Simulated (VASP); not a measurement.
# Si3Ge (Fm-3m) in VASP: notebook

The runs below take Si3Ge through relaxation of cell and atoms, single point, with PBE.

Program: VASP 6.6.1. These are calculated values, not measurements. Logs are shortened: lines on timing, memory, paths and dates and some standing lists are left out, and cuts for length are marked.

### Step 1. The cell of the first run

The structure is cubic, space group Fm-3m (No. 225). The conventional cell has a = 6.345 Å, b = 6.345 Å, c = 6.345 Å, α = 90.00°, β = 90.00°, γ = 90.00°. Si (site symmetry -43m) has 10 Si at 2.75 to 3.17 Å and 4 Ge at 2.75 Å within 3.6 Å. Within 3.6 Å of Si (site symmetry m-3m) lie 8 Si at 2.75 Å and 6 Ge at 3.17 Å. Ge (site symmetry m-3m) has 14 Si at 2.75 to 3.17 Å within 3.6 Å.

### Step 2. Relaxation of cell and atoms, PBE

Input file INCAR:

```
SYSTEM = Si3Ge
PREC = Accurate
ENCUT = 600
EDIFF = 1E-7
ISMEAR = 0
SIGMA = 0.1
LREAL = .False.
LASPH = .True.
NELM = 80
ALGO = Normal
ISIF = 3
LWAVE = .False.
LCHARG = .False.
GGA = PE
IBRION = 2
NSW = 90
EDIFFG = -0.04
```

Input file KPOINTS:

```
Automatic mesh
0
Gamma
  6 6 6
  0 0 0
```

Input file POSCAR:

```
Si3Ge
1.0
    0.0000000000      3.1725725544      3.1725725544
    3.1725725544      0.0000000000      3.1725725544
    3.1725725544      3.1725725544      0.0000000000
Si Ge
3 1
Direct
    0.7500000000      0.7500000000      0.7500000000
    0.2500000000      0.2500000000      0.2500000000
    0.5000000000      0.5000000000      0.5000000000
    0.0000000000      0.0000000000      0.0000000000
```

Potentials or basis: VASP PAW PBE potentials, release 64 (Si, Ge_d).

Launch:

```console
cat potpaw_PBE.64/Si/POTCAR potpaw_PBE.64/Ge_d/POTCAR > POTCAR
mpirun -np 1 vasp_std > vasp.out
```

OUTCAR:

```text
SYSTEM = Si3Ge
   PREC = Accurate
   ENCUT = 600
   EDIFF = 1E-7
   ISMEAR = 0
   LREAL = .False.
   LASPH = .True.
   NELM = 80
   ISIF = 3
   GGA = PE
   IBRION = 2
   NSW = 90
   EDIFFG = -0.04

 ion  position               nearest neighbor table
   1  0.750  0.750  0.750-   3 2.75   3 2.75   3 2.75   3 2.75   4 2.75   4 2.75   4 2.75   4 2.75

   2  0.250  0.250  0.250-   4 2.75   4 2.75   4 2.75   3 2.75   4 2.75   3 2.75   3 2.75   3 2.75

   3  0.500  0.500  0.500-   2 2.75   2 2.75   2 2.75   1 2.75   2 2.75   1 2.75   1 2.75   1 2.75

   4  0.000  0.000  0.000-   1 2.75   1 2.75   1 2.75   1 2.75   2 2.75   2 2.75   2 2.75   2 2.75

  LATTYP: Found a face centered cubic cell.
 ALAT       =     6.3451451088

  Lattice vectors:

 A1 = (   0.0000000000,   3.1725725544,   3.1725725544)
 A2 = (   3.1725725544,   0.0000000000,   3.1725725544)
 A3 = (   3.1725725544,   3.1725725544,   0.0000000000)

Analysis of symmetry for initial positions (statically):
=====================================================================
 Subroutine PRICEL returns:
 Original cell was already a primitive cell.

 Routine SETGRP: Setting up the symmetry group for a
 face centered cubic supercell.

 Subroutine GETGRP returns: Found 48 space group operations
[... 9 lines left out ...]

 Routine SETGRP: Setting up the symmetry group for a
 face centered cubic supercell.

 Subroutine GETGRP returns: Found 48 space group operations
[... 11 lines left out ...]
                                     Primitive cell

  volume of cell :      63.8653

  direct lattice vectors                    reciprocal lattice vectors
     0.000000000  3.172572554  3.172572554    -0.157600809  0.157600809  0.157600809
     3.172572554  0.000000000  3.172572554     0.157600809 -0.157600809  0.157600809
     3.172572554  3.172572554  0.000000000     0.157600809  0.157600809 -0.157600809

  length of vectors
     4.486695134  4.486695134  4.486695134     0.272972608  0.272972608  0.272972608

  position of ions in fractional coordinates (direct lattice)
     0.750000000  0.750000000  0.750000000
     0.250000000  0.250000000  0.250000000
     0.500000000  0.500000000  0.500000000
     0.000000000  0.000000000  0.000000000

  ion indices of the primitive-cell ions
[... 125 lines left out ...]
  Total        0.3668193      0.3668193      0.3668193      0.0000000      0.0000000     -0.0000000
  in kB        9.2023369      9.2023369      9.2023369      0.0000000      0.0000000     -0.0000000
  external PRESSURE =       9.2023369 kB  Pullay stress =       0.0000000 kB

 VOLUME and BASIS-vectors are now :
 -----------------------------------------------------------------------------
  energy-cutoff  :      600.00
  volume of cell :       63.87
      direct lattice vectors                 reciprocal lattice vectors
     0.000000000  3.172572554  3.172572554    -0.157600809  0.157600809  0.157600809
     3.172572554  0.000000000  3.172572554     0.157600809 -0.157600809  0.157600809
     3.172572554  3.172572554  0.000000000     0.157600809  0.157600809 -0.157600809

 POSITION                                       TOTAL-FORCE (eV/Angst)
 -----------------------------------------------------------------------------------
      4.75886      4.75886      4.75886         0.000000      0.000000     -0.000000
      1.58629      1.58629      1.58629        -0.000000      0.000000      0.000000
      3.17257      3.17257      3.17257        -0.000000     -0.000000     -0.000000
      0.00000      0.00000      0.00000        -0.000000     -0.000000     -0.000000
 -----------------------------------------------------------------------------------
    total drift:                               -0.000000      0.000000      0.000000

  FREE ENERGIE OF THE ION-ELECTRON SYSTEM (eV)
  ---------------------------------------------------
  free  energy   TOTEN  =       -18.6106804084 eV

  energy  without entropy=      -18.6012768130  energy(sigma->0) =      -18.60597861

--------------------------------------- Ionic step        2  -------------------------------------------

 number of electron      26.0000007 magnetization

 Free energy of the ion-electron system (eV)
  ---------------------------------------------------
  ext. energy  EPLUGINS =         0.00000000
  ---------------------------------------------------
  free energy    TOTEN  =       -18.61264548 eV

  energy without entropy =      -18.60414414  energy(sigma->0) =      -18.60839481

 E-fermi :   8.4105     XC(G=0): -11.0846

 val. band max:        8.4038564505   @ k =  -0.3333   0.3333   0.0000
 cond. band min:       8.4819039071   @ k =   0.1667   0.1667   0.0000
 fundamental gap:      0.0780474566
 Fermi energy:         8.4105406031

 k-point     1 :       0.0000    0.0000    0.0000
  band No.  band energies     occupation
      1     -16.0572      2.00000
      2     -16.0572      2.00000
      3     -16.0572      2.00000
      4     -16.0439      2.00000
      5     -16.0439      2.00000
      6      -5.0345      2.00000
[... 297 lines left out ...]
      4     -16.0451      2.00000
      5     -16.0431      2.00000
      6      -1.3006      2.00000
[... 9 lines left out ...]
     16      12.7173      0.00000
     17      12.8050      0.00000

------------------------ aborting loop because EDIFF is reached ----------------------------------------

  FORCE on cell =-STRESS in cart. coord.  units (eV):
  Direction    XX          YY          ZZ          XY          YZ          ZX
  --------------------------------------------------------------------------------------
  -------------------------------------------------------------------------------------
  Total       -0.0575172     -0.0575172     -0.0575172      0.0000000     -0.0000000      0.0000000
  in kB       -1.4239420     -1.4239420     -1.4239420      0.0000000     -0.0000000      0.0000000
  external PRESSURE =      -1.4239420 kB  Pullay stress =       0.0000000 kB

 VOLUME and BASIS-vectors are now :
 -----------------------------------------------------------------------------
  energy-cutoff  :      600.00
  volume of cell :       64.72
      direct lattice vectors                 reciprocal lattice vectors
     0.000000000  3.186608284  3.186608284    -0.156906640  0.156906640  0.156906640
     3.186608284 -0.000000000  3.186608284     0.156906640 -0.156906640  0.156906640
     3.186608284  3.186608284 -0.000000000     0.156906640  0.156906640 -0.156906640

 POSITION                                       TOTAL-FORCE (eV/Angst)
 -----------------------------------------------------------------------------------
      4.77991      4.77991      4.77991        -0.000000     -0.000000     -0.000000
      1.59330      1.59330      1.59330         0.000000      0.000000      0.000000
      3.18661      3.18661      3.18661         0.000000      0.000000      0.000000
      3.18661      6.37322      3.18661         0.000000      0.000000      0.000000
 -----------------------------------------------------------------------------------
    total drift:                                0.000000      0.000000      0.000000

  FREE ENERGIE OF THE ION-ELECTRON SYSTEM (eV)
  ---------------------------------------------------
  free  energy   TOTEN  =       -18.6126454804 eV

  energy  without entropy=      -18.6041441387  energy(sigma->0) =      -18.60839481

 reached required accuracy - stopping structural energy minimisation
```

Run time: 15 s. Hardware: 1 thread of Intel Xeon 6975P-C (Granite Rapids), shared host; peak memory 0.21 GiB.

Results:

| Property | Result |
| --- | --- |
| Free energy | -18.6126 eV |
| Relaxed volume | 16.18 Å³/atom |
| Relaxed cell | a = 4.507 Å, b = 4.507 Å, c = 4.507 Å, α = 60.00°, β = 60.00°, γ = 60.00° |
| Space group after relaxing (to 0.05 Å) | Fm-3m (No. 225) |
| Energy gained by relaxing | 0.5 meV/atom |
| Ionic steps | 2 |
| Pressure after relaxing | -0.1 GPa |

The path:
```tsv
step	energy change (eV)	largest force (eV/Å)	pressure (GPa)	volume (Å³)
1	0.0000	0.0000	0.92	63.87
2	-0.0020	0.0000	-0.14	64.72
```

Final structure:
```
Si Ge
1.0
     0.00000    3.18661    3.18661
     3.18661    0.00000    3.18661
     3.18661    3.18661    0.00000
Si Ge
3 1
Direct
  0.75000 0.75000 0.75000
  0.25000 0.25000 0.25000
  0.50000 0.50000 0.50000
  0.00000 0.00000 0.00000
```

Caveat: the bands computed are all filled at some k points, so no gap is given.

### Step 3. Single point, PBE

This run uses another cell than the first one, of 15.90 Å³/atom, 0.996 times its volume.

Input file INCAR:

```
SYSTEM = Si3Ge
PREC = Accurate
ENCUT = 520
EDIFF = 1E-7
ISMEAR = 0
SIGMA = 0.1
LREAL = .FALSE.
LASPH = .TRUE.
NELM = 80
ALGO = Normal
ISIF = 2
LWAVE = .FALSE.
LCHARG = .FALSE.
GGA = PE
NBANDS = 21
```

Input file KPOINTS:

```
regular mesh
0
G
  12 12 12
  0 0 0
```

Input file POSCAR:

```
Si3Ge
1.0
    0.0000000000      3.1684937354      3.1684937354
    3.1684937354      0.0000000000      3.1684937354
    3.1684937354      3.1684937354      0.0000000000
Si Ge
3 1
Direct
    0.7500000000      0.7500000000      0.7500000000
    0.2500000000      0.2500000000      0.2500000000
    0.5000000000      0.5000000000      0.5000000000
    0.0000000000      0.0000000000      0.0000000000
```

Potentials or basis: VASP PAW PBE potentials, release 64 (Si, Ge_d).

Launch:

```console
cat potpaw_PBE.64/Si/POTCAR potpaw_PBE.64/Ge_d/POTCAR > POTCAR
mpirun -np 1 vasp_std > vasp.out
```

Run time: 34 s. Hardware: 1 thread of Intel Xeon 6975P-C (Granite Rapids), shared host; peak memory 0.25 GiB.

The run converged. Its results:

| Property | Result |
| --- | --- |
| Free energy | -18.6706 eV |
| Pressure | 0.0 GPa |
| Band gap on the k mesh | zero (band 13 reaches 11.66 eV, above the bottom of band 14 at 6.39 eV) |

Levels at points of the mesh, in eV from the Fermi level:
```tsv
k point	band 10	band 11	band 12	band 13	band 14	band 15	band 16	band 17
(0.00, 0.00, 0.00)	-2.53	-2.53	-2.36	-2.36	-2.36	-0.44	-0.44	-0.44
(0.50, 0.00, 0.00)	-3.46	-3.46	-3.33	-3.33	2.12	2.35	3.41	3.41
(0.50, 0.50, 0.00)	-6.02	-6.02	2.90	2.90	2.97	2.97	4.01	4.33
```

### Step 4. Relaxation of cell and atoms, PBE

This run uses another cell than the first one, of 16.16 Å³/atom, 1.012 times its volume.

Input file INCAR:

```
SYSTEM = Si3Ge
ALGO = Normal
EDIFF = 1E-7
EDIFFG = -0.01
ENCUT = 600
GGA = PE
IBRION = 2
ISIF = 3
ISMEAR = 0
LASPH = .TRUE.
LCHARG = .FALSE.
LREAL = .FALSE.
LWAVE = .FALSE.
NELM = 80
NSW = 100
PREC = Accurate
SIGMA = 0.1
```

Input file KPOINTS:

```
k-points
0
G
  12 12 12
  0 0 0
```

Input file POSCAR:

```
Si3Ge
1.0
    0.0000000000      3.1853913444      3.1853913444
    3.1853913444      0.0000000000      3.1853913444
    3.1853913444      3.1853913444      0.0000000000
Si Ge
3 1
Direct
    0.7500000000      0.7500000000      0.7500000000
    0.2500000000      0.2500000000      0.2500000000
    0.5000000000      0.5000000000      0.5000000000
    0.0000000000      0.0000000000      0.0000000000
```

Launch:

```console
cat potpaw_PBE.64/Si/POTCAR potpaw_PBE.64/Ge_d/POTCAR > POTCAR
mpirun -np 1 vasp_std > vasp.out
```

It took 68 s on 1 thread of Intel Xeon 6975P-C (Granite Rapids), shared host; peak memory 0.27 GiB.

Results (log left out):

* Free energy: -18.6709 eV
* Relaxed volume: 15.91 Å³/atom
* Relaxed cell: a = 4.481 Å, b = 4.481 Å, c = 4.481 Å, α = 60.00°, β = 60.00°, γ = 60.00°
* Space group after relaxing (to 0.05 Å): Fm-3m (No. 225)
* Energy gained by relaxing: 1.0 meV/atom
* Ionic steps: 3
* Pressure after relaxing: 0.0 GPa

Step by step:
```csv
step,energy change (eV),largest force (eV/Å),pressure (GPa),volume (Å³)
1,0.0000,0.0000,-1.28,64.64
2,-0.0040,0.0000,0.24,63.44
3,-0.0042,0.0000,0.02,63.62
```

Final structure:
```xyz
4
Lattice="0.0000 3.1685 3.1685 3.1685 0.0000 3.1685 3.1685 3.1685 0.0000" Properties=species:S:1:pos:R:3 pbc="T T T"
Si    4.7528    4.7528    4.7528
Si    1.5843    1.5843    1.5843
Si    3.1685    3.1685    3.1685
Ge    0.0000    0.0000    0.0000
```

Levels at points of the mesh, in eV from the Fermi level:
| k point | band 11 | band 12 | band 13 | band 14 | band 15 | band 16 |
| --- | --- | --- | --- | --- | --- | --- |
| (0.00, 0.00, 0.00) | -2.53 | -2.36 | -2.36 | -2.36 | -0.44 | -0.44 |
| (0.50, 0.00, 0.00) | -3.46 | -3.33 | -3.33 | 2.12 | 2.35 | 3.41 |
| (0.50, 0.50, 0.00) | -6.02 | 2.90 | 2.90 | 2.97 | 2.97 | 4.01 |

Caveat: the bands computed are all filled at some k points, so no gap is given.

### Step 5. Summary

```csv
task,cell,k mesh,cutoff (eV),pressure (GPa),relaxed volume (Å³/atom)
relaxation of cell and atoms,"relaxed from a = 4.487 Å, angles 60.0°, 4 atoms",6 × 6 × 6,600,-0.1,16.18
single point,"a = 4.481 Å, angles 60.0°, 4 atoms",12 × 12 × 12,520,0.0,-
relaxation of cell and atoms,"relaxed from a = 4.505 Å, angles 60.0°, 4 atoms",12 × 12 × 12,600,0.0,15.91
```

Alike in all rows: level PBE; potentials or basis VASP PAW PBE potentials, release 64 (Si, Ge_d); no spin polarisation; smearing gaussian 0.1 eV.

Caveats: the bands computed are all filled at some k points, so no gap is given (some runs).

Total energies depend on the potentials used, so only differences within one code and one set of settings carry meaning.

Checking the settings:

There is a warning in the output of one of the VASP runs behind these results (Si3Ge, PBE, 12×12×12 mesh):

```
Your highest band is occupied at some k-points! Unless you are
performing a calculation for an insulator or semiconductor, without
unoccupied bands, you have included TOO FEW BANDS!! Please increase
the parameter NBANDS in file INCAR to ensure that the highest band
is unoccupied at all k-points. It is always recommended to include
a few unoccupied bands to accelerate the convergence of
molecular-dynamics runs (even for insulators or semiconductors),
since the presence of unoccupied bands improves wavefunction
prediction and helps to suppress 'band-crossings'.
```

With 17 bands the highest one wasn't always empty. A run without an empty band can't tell whether further states should be occupied, and if they should, its results are off.

The run was repeated with this line in the INCAR, and nothing else changed:

```
NBANDS = 24
```

The warning no longer appears.

|  | first run | second run |
| --- | --- | --- |
| energy per atom, σ → 0 (eV) | -4.6670 | -4.6670 |
| relaxed volume per atom (Å³) | 15.91 | 15.91 |
| relaxed length of the first cell vector (Å) | 4.481 | 4.481 |

Here the values hardly move, which could only be known by checking.

Both runs used VASP 6.6.1, the later one in a build with local bug fixes. The second took 147 s on one core of an Intel Xeon 6975P-C, on a shared host.
